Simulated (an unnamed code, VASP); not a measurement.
# Te2Pt in two plane-wave programs, part 2 of 2

One calculation is typed for both programs; each brings its own data sets. How far apart do they land? The cell is taken from a series of runs on this material, whose earlier steps may have relaxed, scaled, displaced or heated it; both programs get it as it stands.

VASP 6.6.1 and the unnamed code.

So far: Set-up; the unnamed code: zone-centre phonons, PBE.

**3. VASP: zone-centre phonons, PBE**

Level of this step: PBE; plane waves and PAW (Pt, Te) (VASP).

The same cell, functional, mesh and smearing now go to VASP, with its own data sets.

Lines of VASP's logs that name or quote its potential files are left out.

The input, INCAR:

```
SYSTEM = Te2Pt
PREC = Accurate
ENCUT = 500
EDIFF = 1E-08
NELM = 120
ISMEAR = 1
SIGMA = 0.2
LREAL = .FALSE.
ALGO = Normal
GGA = PE
NBANDS = 17
LASPH = .TRUE.
LORBIT = 11
LWAVE = .FALSE.
LCHARG = .FALSE.
ISIF = 2
LDIPOL = .TRUE.
IDIPOL = 3
DIPOL = 0.5 0.5 0.323
LVHAR = .TRUE.
IBRION = 8
GGA_COMPAT = .FALSE.
NELMDL = -8
KPAR = 2
```

The input, POSCAR:

```
Te2Pt
1.0
    4.0597204668      0.0000000000      0.0000000000
   -2.0298602334      3.5158210565      0.0000000000
    0.0000000000      0.0000000000     31.0000000000
Pt Te
1 2
Direct
    0.3333333333      0.6666666667      0.3225806452
    0.6666666667      0.3333333333      0.3697730523
    0.6666666667      0.3333333333      0.2753882381
```

The input, KPOINTS:

```
Automatic mesh
0
Gamma
12 12 1
0 0 0
```

Potentials, in the order of the species: Pt and Te (PBE family, release 64).

Run with:

```bash
> mpirun -np 2 vasp_std
```

Numbers of over 12 decimals in the logs are rounded to 6 here.

The log of the run:

```text
[banner, memory and clock lines left out]
running    2 mpi-ranks, on    1 nodes
 distrk:  each k-point on    1 cores,    2 groups
 distr:  one band on    1 cores,    1 groups

 POSCAR found type information on POSCAR PtTe
 POSCAR found :  2 types and       3 ions
 LDA part: xc-table for (Slater+PW92), standard interpolation
 POSCAR, INCAR and KPOINTS ok, starting setup
 FFT: planning ... GRIDC
 FFT: planning ... GRID_SOFT
 FFT: planning ... GRID
 WAVECAR not read
 entering main loop
       N       E                     dE             d eps       ncg     rms          rms(c)
DAV:   1     0.158513205651E+03    0.15851E+03   -0.61294E+03   646   0.848E+02
DAV:   2     0.737926290451E+01   -0.15113E+03   -0.14450E+03  1067   0.138E+02
DAV:   3    -0.124285101764E+02   -0.19808E+02   -0.19503E+02   820   0.624E+01
DAV:   4    -0.128210757390E+02   -0.39257E+00   -0.38950E+00   856   0.106E+01
DAV:   5    -0.128324140781E+02   -0.11338E-01   -0.11334E-01  1064   0.176E+00
DAV:   6    -0.128324968292E+02   -0.82751E-04   -0.82750E-04   919   0.131E-01
DAV:   7    -0.128325018901E+02   -0.50609E-05   -0.50608E-05  1073   0.258E-02
DAV:   8    -0.128325019688E+02   -0.78729E-07   -0.78799E-07   971   0.257E-03    0.122E+01
DAV:   9    -0.126334008702E+02    0.19910E+00   -0.93866E-01   682   0.751E+00    0.750E+00
DAV:  10    -0.126620486520E+02   -0.28648E-01   -0.10322E+00   814   0.807E+00    0.244E+00
DAV:  11    -0.125301633456E+02    0.13189E+00   -0.53729E-01   798   0.573E+00    0.403E-01
DAV:  12    -0.125322322081E+02   -0.20689E-02   -0.30548E-02   815   0.956E-01    0.320E-01
DAV:  13    -0.125311922690E+02    0.10399E-02   -0.38278E-03   846   0.467E-01    0.103E-01
DAV:  14    -0.125312021412E+02   -0.98722E-05   -0.15173E-04   858   0.979E-02    0.499E-02
[...]
DAV:  23    -0.125314023337E+02   -0.19366E-05   -0.59389E-08   680   0.864E-04    0.599E-04
DAV:  24    -0.125314028687E+02   -0.53509E-06   -0.71518E-09   624   0.248E-04    0.437E-04
DAV:  25    -0.125314032308E+02   -0.36210E-06   -0.20532E-09   677   0.280E-04    0.165E-04
DAV:  26    -0.125314034840E+02   -0.25320E-06   -0.26038E-09   667   0.323E-04    0.177E-04
DAV:  27    -0.125314036316E+02   -0.14752E-06    0.24593E-10   672   0.100E-04    0.821E-05
DAV:  28    -0.125314036665E+02   -0.34907E-07   -0.52544E-10   662   0.669E-05    0.105E-04
DAV:  29    -0.125314037046E+02   -0.38113E-07    0.37285E-10   540   0.124E-04    0.103E-05
DAV:  30    -0.125314037106E+02   -0.59758E-08    0.73167E-10   645   0.347E-05
   1 F= -.12531404E+02 E0= -.12529860E+02  d E =-.463117E-02
 Linear response reoptimize wavefunctions to high precision
DAV:   1    -0.125314037118E+02   -0.12265E-08    0.79384E-10   549   0.104E-05
DAV:   2    -0.125314037118E+02   -0.54570E-11    0.79200E-10   621   0.394E-06
 Linear response DOF=           4
 Linear response progress:
  Degree of freedom:   1/  4
       N       E                     dE             d eps       ncg     rms          rms(c)
RMM:   1    -0.260915383661E+00   -0.26092E+00   -0.27403E-01  4652   0.326E+00
RMM:   2    -0.257052983581E+00    0.38624E-02   -0.61210E-03  3871   0.459E-01    0.160E-01
RMM:   3    -0.257215415144E+00   -0.16243E-03   -0.23369E-04  3796   0.990E-02    0.997E-02
RMM:   4    -0.257814110149E+00   -0.59870E-03   -0.36556E-04  4009   0.108E-01    0.168E-02
RMM:   5    -0.257737479166E+00    0.76631E-04   -0.16514E-05  4028   0.263E-02    0.787E-03
RMM:   6    -0.257705219657E+00    0.32260E-04   -0.42613E-06  4185   0.115E-02    0.164E-03
RMM:   7    -0.257697255803E+00    0.79639E-05   -0.14786E-06  4306   0.476E-03    0.979E-04
RMM:   8    -0.257687835874E+00    0.94199E-05   -0.21191E-06  4291   0.140E-03    0.222E-04
RMM:   9    -0.257686583515E+00    0.12524E-05   -0.12227E-06  4537   0.404E-04    0.120E-04
RMM:  10    -0.257686214318E+00    0.36920E-06   -0.14244E-07  4344   0.217E-04    0.273E-05
RMM:  11    -0.257686384539E+00   -0.17022E-06   -0.10607E-07  4636   0.111E-04    0.135E-05
RMM:  12    -0.257686544651E+00   -0.16011E-06    0.19834E-08  4564   0.745E-05    0.510E-06
RMM:  13    -0.257686622742E+00   -0.78092E-07   -0.35116E-08  4683   0.633E-05    0.148E-06
RMM:  14    -0.257686610700E+00    0.12043E-07   -0.56919E-09  4739   0.582E-05    0.114E-06
RMM:  15    -0.257686607977E+00    0.27222E-08   -0.16618E-08  4229   0.571E-05    0.142E-07
 first order change of Fermi-energy   0.13391E-03
 force on displaced ion       1 direction 1 :  -4.357  -0.004   0.000
 Linear response progress:
  Degree of freedom:   2/  4
       N       E                     dE             d eps       ncg     rms          rms(c)
RMM:   1    -0.299819117715E+00   -0.29982E+00   -0.29476E-01  1465   0.335E+00
RMM:   2    -0.288946246140E+00    0.10873E-01   -0.12455E-02  1126   0.625E-01    0.483E-01
RMM:   3    -0.286721009399E+00    0.22252E-02   -0.60316E-02  1185   0.793E-01    0.503E-01
RMM:   4    -0.271849487199E+00    0.14872E-01   -0.10920E-02  1071   0.372E-01    0.996E-02
RMM:   5    -0.271981514465E+00   -0.13203E-03   -0.69266E-04  1113   0.107E-01    0.415E-02
RMM:   6    -0.272041380052E+00   -0.59866E-04   -0.20202E-05  1144   0.208E-02    0.315E-02
RMM:   7    -0.272184842087E+00   -0.14346E-03   -0.28439E-05  1134   0.216E-02    0.527E-03
RMM:   8    -0.272226276733E+00   -0.41435E-04   -0.21337E-06  1148   0.545E-03    0.462E-03
RMM:   9    -0.272268165284E+00   -0.41889E-04   -0.62907E-06  1119   0.847E-03    0.185E-03
RMM:  10    -0.272279380015E+00   -0.11215E-04   -0.61184E-07  1161   0.223E-03    0.170E-03
RMM:  11    -0.272286358909E+00   -0.69789E-05   -0.21127E-07  1138   0.158E-03    0.897E-04
RMM:  12    -0.272300159563E+00   -0.13801E-04    0.38302E-07  1168   0.201E-03    0.526E-04
RMM:  13    -0.272306020806E+00   -0.58612E-05    0.32790E-06  1190   0.948E-04    0.279E-04
RMM:  14    -0.272310001976E+00   -0.39812E-05    0.33999E-06  1191   0.810E-04    0.174E-04
[...]
RMM:  20    -0.272307361324E+00    0.39171E-06   -0.84818E-08  1256   0.114E-04    0.774E-06
RMM:  21    -0.272307387872E+00   -0.26548E-07    0.13824E-07  1157   0.781E-05    0.311E-06
RMM:  22    -0.272307434126E+00   -0.46254E-07    0.29312E-08  1178   0.784E-05    0.303E-06
RMM:  23    -0.272307449767E+00   -0.15641E-07    0.33184E-08  1062   0.721E-05    0.227E-06
RMM:  24    -0.272307490982E+00   -0.41215E-07   -0.15600E-10  1116   0.730E-05    0.127E-06
RMM:  25    -0.272307515240E+00   -0.24259E-07    0.61272E-09   904   0.709E-05    0.637E-07
RMM:  26    -0.272307541584E+00   -0.26344E-07   -0.59530E-09   985   0.712E-05    0.781E-07
RMM:  27    -0.272307544478E+00   -0.28937E-08   -0.48405E-09   867   0.708E-05    0.303E-07
 first order change of Fermi-energy  -0.34475E-01
 force on displaced ion       1 direction 3 :  -0.000  -0.000  -2.812
 Linear response progress:
  Degree of freedom:   3/  4
       N       E                     dE             d eps       ncg     rms          rms(c)
RMM:   1    -0.429038183849E-01   -0.42904E-01    0.31956E-02  6235   0.104E+00
RMM:   2    -0.421053565164E-01    0.79846E-03   -0.21914E-03  4134   0.232E-01    0.746E-02
RMM:   3    -0.420084093164E-01    0.96947E-04   -0.14717E-04  4047   0.633E-02    0.473E-02
RMM:   4    -0.419243531822E-01    0.84056E-04   -0.27996E-05  4309   0.267E-02    0.187E-02
RMM:   5    -0.418955967222E-01    0.28756E-04   -0.39196E-06  4417   0.102E-02    0.453E-03
RMM:   6    -0.418957613575E-01   -0.16464E-06    0.33666E-07  4501   0.356E-03    0.202E-03
RMM:   7    -0.418958321572E-01   -0.70800E-07    0.36553E-07  4576   0.903E-04    0.141E-03
RMM:   8    -0.418954175076E-01    0.41465E-06    0.37229E-07  4454   0.499E-04    0.453E-04
RMM:   9    -0.418951559809E-01    0.26153E-06    0.32596E-07  4494   0.343E-04    0.586E-05
RMM:  10    -0.418951315954E-01    0.24386E-07    0.25090E-07  4630   0.112E-04    0.352E-05
RMM:  11    -0.418951378847E-01   -0.62893E-08    0.28095E-08  4490   0.759E-05    0.196E-05
 first order change of Fermi-energy  -0.17056E-04
 force on displaced ion       2 direction 1 :  -2.644  -0.001  -0.000
 Linear response progress:
  Degree of freedom:   4/  4
       N       E                     dE             d eps       ncg     rms          rms(c)
RMM:   1    -0.725928836861E-01   -0.72593E-01    0.67712E-02  1774   0.112E+00
RMM:   2    -0.707798594533E-01    0.18130E-02   -0.29940E-03  1133   0.315E-01    0.266E-01
RMM:   3    -0.703022802154E-01    0.47758E-03   -0.16685E-02  1216   0.424E-01    0.288E-01
RMM:   4    -0.663928246119E-01    0.39095E-02   -0.26642E-03  1111   0.191E-01    0.106E-01
RMM:   5    -0.663439910038E-01    0.48834E-04   -0.28186E-04  1125   0.713E-02    0.262E-02
RMM:   6    -0.663938109969E-01   -0.49820E-04   -0.17859E-05  1146   0.204E-02    0.188E-02
RMM:   7    -0.664528169969E-01   -0.59006E-04   -0.30819E-06  1132   0.131E-02    0.982E-03
RMM:   8    -0.665212045570E-01   -0.68388E-04   -0.52358E-06  1162   0.860E-03    0.303E-03
RMM:   9    -0.665240204486E-01   -0.28159E-05   -0.24877E-08  1157   0.202E-03    0.167E-03
RMM:  10    -0.665807387124E-01   -0.56718E-04   -0.28836E-06  1177   0.424E-03    0.111E-03
RMM:  11    -0.665833327348E-01   -0.25940E-05   -0.79808E-07  1168   0.668E-04    0.883E-04
RMM:  12    -0.665955107053E-01   -0.12178E-04   -0.96126E-07  1137   0.103E-03    0.434E-04
RMM:  13    -0.666063807060E-01   -0.10870E-04   -0.12084E-06  1213   0.901E-04    0.349E-04
RMM:  14    -0.666093035001E-01   -0.29228E-05   -0.12161E-06  1254   0.634E-04    0.208E-04
[...]
RMM:  19    -0.666075032454E-01    0.30853E-06   -0.10944E-07  1241   0.699E-05    0.187E-05
RMM:  20    -0.666072880885E-01    0.21516E-06   -0.77352E-08  1257   0.623E-05    0.862E-06
RMM:  21    -0.666072517893E-01    0.36299E-07   -0.12393E-08  1144   0.416E-05    0.288E-06
RMM:  22    -0.666072685559E-01   -0.16767E-07   -0.12799E-08  1088   0.370E-05    0.229E-06
RMM:  23    -0.666073134534E-01   -0.44897E-07   -0.24392E-08  1067   0.345E-05    0.939E-07
RMM:  24    -0.666073479287E-01   -0.34475E-07   -0.16529E-08   962   0.329E-05    0.628E-07
RMM:  25    -0.666073989713E-01   -0.51043E-07   -0.18345E-08  1078   0.333E-05    0.431E-07
RMM:  26    -0.666074084336E-01   -0.94623E-08   -0.14594E-08   841   0.322E-05    0.474E-07
 first order change of Fermi-energy  -0.15666E+01
 force on displaced ion       2 direction 3 :   0.000  -0.000  -7.081
 Linear response finished
```

Hardware: 2 MPI ranks of Intel Xeon Platinum 8375C at 2.90GHz (Ice Lake), shared host.

OUTCAR, selected parts (step 3):

```text
ion  position               nearest neighbor table
   1  0.333  0.667  0.323-   2 2.76   3 2.76   2 2.76   3 2.76   2 2.76   3 2.76
   2  0.667  0.333  0.370-   1 2.76   1 2.76   1 2.76   3 2.93
   3  0.667  0.333  0.275-   1 2.76   1 2.76   1 2.76   2 2.93

  LATTYP: Found a hexagonal cell.
 ALAT       =     4.0597204668
 C/A-ratio  =     7.6359937226

 Subroutine GETGRP returns: Found 12 space group operations
 (whereof  6 operations were pure point group operations)

The static configuration has the point symmetry C_3v.
 The point group associated with its full space group is D_3h.

 Found     19 irreducible k-points:

   k-points           NKPTS =     19   k-points in BZ     NKDIM =     19   number of bands    NBANDS=     17

   dimension x,y,z NGX =    30 NGY =   30 NGZ =  240
   dimension x,y,z NGXF=    60 NGYF=   60 NGZF=  480

   ENCUT  =  500.0 eV  36.75 Ry    6.06 a.u.   7.40  7.40 56.52*2*pi/ulx,y,z

   NELECT =      22.0000    total number of electrons

 k-points in reciprocal lattice and weights: Automatic mesh
   0.00000000  0.00000000  0.00000000       0.007
   0.08333333  0.00000000  0.00000000       0.042
   0.16666667  0.00000000  0.00000000       0.042
   0.25000000  0.00000000  0.00000000       0.042
   0.33333333  0.00000000  0.00000000       0.042
   0.41666667  0.00000000  0.00000000       0.042
   0.50000000  0.00000000  0.00000000       0.021
   0.08333333  0.08333333  0.00000000       0.042
   0.16666667  0.08333333  0.00000000       0.083
[...]
0.33333333  0.25000000  0.00000000       0.083
   0.33333333  0.33333333  0.00000000       0.014

 dipolmoment           0.000000      0.000000      0.000000 electrons x Angstroem

 average (electrostatic) potential at core
       1 -76.1456       2 -97.2813       3 -97.2813

  Total       -1.4162130     -1.4162130     -0.0470031      0.0000000      0.0000000      0.0000000
  in kB       -5.1280775     -5.1280775     -0.1701971      0.0000000      0.0000000      0.0000000
  external PRESSURE =      -3.4754507 kB  Pullay stress =       0.0000000 kB

  energy-cutoff  :      500.00
  volume of cell :      442.47
      direct lattice vectors                 reciprocal lattice vectors
     4.059720467  0.000000000  0.000000000     0.246322378  0.142214291  0.000000000
    -2.029860233  3.515821057  0.000000000     0.000000000  0.284428583  0.000000000
     0.000000000  0.000000000 31.000000000     0.000000000  0.000000000  0.032258065

 POSITION                                       TOTAL-FORCE (eV/Angst)
 -----------------------------------------------------------------------------------
     -0.00000      2.34388     10.00000         0.000000     -0.000000     -0.000000
      2.02986      1.17194     11.46296        -0.000000      0.000000     -0.011594
      2.02986      1.17194      8.53704        -0.000000      0.000000      0.011594
 -----------------------------------------------------------------------------------
    total drift:                                0.000000     -0.000000      0.000021

 Eigenvectors and eigenvalues of the dynamical matrix
 ----------------------------------------------------

   1 f  =    4.675798 THz    29.378905 2PiTHz  155.967832 cm-1    19.337538 meV
             X         Y         Z           dx          dy          dz
     -0.000000  2.343881 10.000000     0.000000   -0.000000    0.000000
      2.029860  1.171940 11.462965     0.000000    0.000000   -0.707107
      2.029860  1.171940  8.537035    -0.000000    0.000000    0.707107

   2 f  =    3.103480 THz    19.499742 2PiTHz  103.520959 cm-1    12.834957 meV
             X         Y         Z           dx          dy          dz
     -0.000000  2.343881 10.000000    -0.752858   -0.000015   -0.000000
      2.029860  1.171940 11.462965     0.465405    0.000009    0.000000
      2.029860  1.171940  8.537035     0.465405    0.000009    0.000000

   3 f  =    3.103480 THz    19.499742 2PiTHz  103.520959 cm-1    12.834957 meV
             X         Y         Z           dx          dy          dz
     -0.000000  2.343881 10.000000     0.000015   -0.752858    0.000000
      2.029860  1.171940 11.462965    -0.000009    0.465405   -0.000000
      2.029860  1.171940  8.537035    -0.000009    0.465405   -0.000000

   4 f  =    3.003768 THz    18.873230 2PiTHz  100.194912 cm-1    12.422580 meV
             X         Y         Z           dx          dy          dz
     -0.000000  2.343881 10.000000    -0.000000    0.000000    0.637288
      2.029860  1.171940 11.462965     0.000000   -0.000000   -0.544914
      2.029860  1.171940  8.537035     0.000000   -0.000000   -0.544914

   5 f  =    2.440140 THz    15.331854 2PiTHz   81.394323 cm-1    10.091605 meV
             X         Y         Z           dx          dy          dz
     -0.000000  2.343881 10.000000    -0.000000    0.000000   -0.000000
      2.029860  1.171940 11.462965    -0.707107    0.000003   -0.000000
      2.029860  1.171940  8.537035     0.707107   -0.000003   -0.000000

   6 f  =    2.440140 THz    15.331854 2PiTHz   81.394323 cm-1    10.091605 meV
             X         Y         Z           dx          dy          dz
     -0.000000  2.343881 10.000000    -0.000000   -0.000000    0.000000
      2.029860  1.171940 11.462965     0.000003    0.707107   -0.000000
      2.029860  1.171940  8.537035    -0.000003   -0.707107   -0.000000

   7 f/i=    0.000116 THz     0.000731 2PiTHz    0.003879 cm-1     0.000481 meV
             X         Y         Z           dx          dy          dz
     -0.000000  2.343881 10.000000    -0.035810    0.657208    0.000000
      2.029860  1.171940 11.462965    -0.028964    0.531563    0.000000
      2.029860  1.171940  8.537035    -0.028964    0.531563    0.000000

   8 f/i=    0.000116 THz     0.000731 2PiTHz    0.003879 cm-1     0.000481 meV
             X         Y         Z           dx          dy          dz
     -0.000000  2.343881 10.000000    -0.657208   -0.035810    0.000000
      2.029860  1.171940 11.462965    -0.531563   -0.028964    0.000000
      2.029860  1.171940  8.537035    -0.531563   -0.028964    0.000000

   9 f/i=    0.489007 THz     3.072522 2PiTHz   16.311518 cm-1     2.022370 meV
             X         Y         Z           dx          dy          dz
     -0.000000  2.343881 10.000000     0.000000   -0.000000    0.770625
      2.029860  1.171940 11.462965     0.000000   -0.000000    0.450631
      2.029860  1.171940  8.537035     0.000000   -0.000000    0.450631

 ELASTIC MODULI CONTR FROM IONIC RELAXATION (kBar)
 Direction    XX          YY          ZZ          XY          YZ          ZX
 --------------------------------------------------------------------------------
 XX        -112.8819    -52.2165   -120.3817      0.0000      0.0000     -0.0000
 YY         -52.2165   -112.8819   -120.3817     -0.0000     -0.0000      0.0000
 ZZ        -120.3817   -120.3817   -175.5530     -0.0000     -0.0000     -0.0000
 XY           0.0000     -0.0000     -0.0000    -30.3327      0.0000      0.0000
 YZ           0.0000     -0.0000     -0.0000      0.0000    -48.1656      0.0000
 ZX          -0.0000      0.0000     -0.0000      0.0000      0.0000    -38.9543
 --------------------------------------------------------------------------------

 vacuum level on the upper side and lower side of the slab         2.098         2.098
```

Energies printed during the response cycles are not total energies of the cell.

**4. Differences**

Known differences besides the potentials themselves: the unnamed code cuts the interaction across the vacuum, VASP repeats the sheet with a dipole correction (LDIPOL); the data sets hold 50 valence electrons in the unnamed code (on its PAW soft_1 files) and 22 in VASP; the cutoff is 420 eV in the unnamed code and 500 eV in VASP. Total energies have different zeros and are not compared.

Compared:

```csv
quantity,unnamed code,VASP,difference
frequency 1 of the sorted lists (cm⁻¹),0.0,-16.3,+16.3
```

That frequency is where the two lists differ most. Here are all the zone-centre modes by rising frequency (cm⁻¹; imaginary ones negative). Three are rigid translations and should lie at zero:

```
program                                                    modes
 unnamed    0.0, 0.0, 0.0, 81.8, 81.8, 99.7, 103.8, 103.8, 155.3
   VASP  -16.3, 0.0, 0.0, 81.4, 81.4, 100.2, 103.5, 103.5, 156.0
```

Not compared: the zone-centre modes one by one (VASP has an acoustic mode far from zero). Where the cell holds vacuum, a pressure given here is an average over it and none of the material.

**5. Outcome**

- difference in frequency 1 of the sorted lists (zone-centre phonons, PBE): 16 cm⁻¹

What this shows: The difference in frequency 1 of the sorted lists is 16 cm⁻¹ (zone-centre phonons, PBE). The data sets hold unlike numbers of valence electrons (50 in the unnamed code and 22 in VASP), so part of the differences may come from the potentials. What causes the difference of the zone-centre phonons, PBE pair stays open here. How closely two codes agree says nothing of how well the functional describes the real material.

**Rerun: the dipole correction in a response run**

The input of VASP's phonon run in step 3 combines linear response (IBRION = 8) with the dipole correction (LDIPOL). VASP doesn't warn of that, but in this version the combination can spoil the modes that move atoms along the normal. The modes show it: a free slab can be moved in any direction at no cost, so three of them must be zero, yet only two lie within 10 cm⁻¹ of zero.

The rerun leaves the dipole correction out. Changes to INCAR:

```diff
-LDIPOL = .TRUE.
-IDIPOL = 3
-DIPOL = 0.5 0.5 0.323
-LVHAR = .TRUE.
-KPAR = 2
+KPAR = 8
```

KPAR shares the k points among the ranks. The runs of the test:

| run | LDIPOL |
| --- | --- |
| first run | on |
| rerun | off |
| finite displacements | on |

The modes in cm⁻¹, with imaginary ones negative and each column sorted, so that a row need not be the same vibration throughout:

| no. | first run | rerun | finite displacements | unnamed code, unchanged |
| --- | --- | --- | --- | --- |
| 1 | -16.3 | -0.1 | -0.1 | 0.0 |
| 2 | 0.0 | 0.0 | 0.0 | 0.0 |
| 3 | 0.0 | 0.0 | 0.0 | 0.0 |
| 4 | 81.4 | 81.4 | 81.4 | 81.8 |
| 5 | 81.4 | 81.4 | 81.4 | 81.8 |
| 6 | 100.2 | 99.5 | 99.3 | 99.7 |
| 7 | 103.5 | 103.5 | 103.6 | 103.8 |
| 8 | 103.5 | 103.5 | 103.6 | 103.8 |
| 9 | 156.0 | 156.0 | 156.0 | 155.3 |

Finite displacements (IBRION = 6) are an independent check, and do work with the dipole correction. Row by row, the rerun and that check differ by at most 0.3 cm⁻¹. The first run was on 2 MPI ranks of Intel Xeon Platinum 8375C at 2.90GHz (Ice Lake), shared host. The new runs used another build of VASP 6.6.1, on 8 MPI ranks of AMD EPYC (Zen 3) in a virtual machine, shared host.

Row by row, the first run and the rerun differ most at no. 1 (-16.3 against -0.1 cm⁻¹). Row by row, the rerun and the unnamed code differ by at most 0.7 cm⁻¹. These values supersede the first ones. Other numbers and conclusions above still rest on the first settings, and may be off too.

[Lines on the potential files, build, host, timing and source positions are cut from VASP's logs without a mark.]

[Logs are printed without paths, hosts, clocks, repeated set-up lines and the standing remarks that a program may print on its own settings, such as how far it seeks lower states.]

[Hosts, paths, dates, database ids (printed as entryN), source tags and the programs' standing remarks are cut or masked in the printed files.]

[VASP runs that did not converge can be left out without a line of their own.]
